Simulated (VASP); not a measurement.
Set up this calculation in VASP 6.6.1, as the native input.

```
Task                   : relaxation of cell and atoms
Functional             : PBE
Potentials or basis    : VASP PAW PBE potentials, release 64 (Os)
Cutoff                 : 600 eV
k mesh                 : 9 × 9 × 2
Occupations            : gaussian, width 0.1 eV
Spin                   : no spin polarisation
Dipole correction      : no
Further INCAR settings : ALGO = Fast; EDIFF = 1e-06; IBRION = 2; EDIFFG = -0.04; NSW = 90; ISIF = 3
```

The structure of Os lies in POSCAR:

```
Os
1.0
    2.7869721885      0.0000000000      0.0000000000
   -1.3934860942      2.4135887149      0.0000000000
    0.0000000000      0.0000000000      8.9885353806
Os
4
Direct
    0.0000000000      0.0000000000      0.0000000000
    0.0000000000      0.0000000000      0.5000000000
    0.3333333333      0.6666666667      0.7500000000
    0.6666666667      0.3333333333      0.2500000000
```

The input as run:

INCAR

```
SYSTEM = Os
PREC = Accurate ; ENCUT = 600
EDIFF = 1E-6 ; ISMEAR = 0
SIGMA = 0.1 ; LREAL = .False.
LASPH = .True. ; NELM = 100
ALGO = Fast ; ISIF = 3
LWAVE = .False. ; LCHARG = .False.
GGA = PE ; IBRION = 2
NSW = 90 ; EDIFFG = -0.04
```

KPOINTS

```
regular mesh
0
Gamma
  9 9 2
  0 0 0
```

Potentials or basis: VASP PAW PBE potentials, release 64 (Os).

Run with:

```sh
$ cat potpaw_PBE.64/Os/POTCAR > POTCAR
$ mpirun -np 1 vasp_std > vasp.out
```

Results of the run:

```json
{"Relaxed volume": "14.31 Å³/atom", "Relaxed cell": "a = 2.733 Å, b = 2.733 Å, c = 8.848 Å, α = 90.00°, β = 90.00°, γ = 120.00°", "Space group after relaxing (to 0.1 Å)": "P6_3/mmc (No. 194)", "Pressure after relaxing": "0.0 GPa"}
```

Caveat: the highest band isn't always empty, so the run may have too few bands.

It took 2.1 min on 1 thread of Oxide Virtual Turin-like Processor, on a shared host, peak memory 0.18 GiB.

Checking the settings:

The output of the VASP run above holds a warning:

```
Your highest band is occupied at some k-points! Unless you are
performing a calculation for an insulator or semiconductor, without
unoccupied bands, you have included TOO FEW BANDS!! Please increase
the parameter NBANDS in file INCAR to ensure that the highest band
is unoccupied at all k-points. It is always recommended to include
a few unoccupied bands to accelerate the convergence of
molecular-dynamics runs (even for insulators or semiconductors),
since the presence of unoccupied bands improves wavefunction
prediction and helps to suppress 'band-crossings'.
```

With 20 bands the highest one wasn't always empty. A run without an empty band can't tell whether further states should be occupied, and if they should, its results are off.

So the calculation was run again with this line in the INCAR, all else as before:

```
NBANDS = 28
```

The warning no longer appears.

|  | first run | second run |
| --- | --- | --- |
| relaxed volume per atom (Å³) | 14.31 | 14.31 |
| relaxed length of the first cell vector (Å) | 2.733 | 2.733 |
| relaxed length of the third cell vector (Å) | 8.848 | 8.848 |

Here the values hardly move, which could only be known by checking.

Both runs used VASP 6.6.1, the later one in a build with local bug fixes. The second took 111 s on one core of an Intel Xeon 6975P-C, on a shared host.
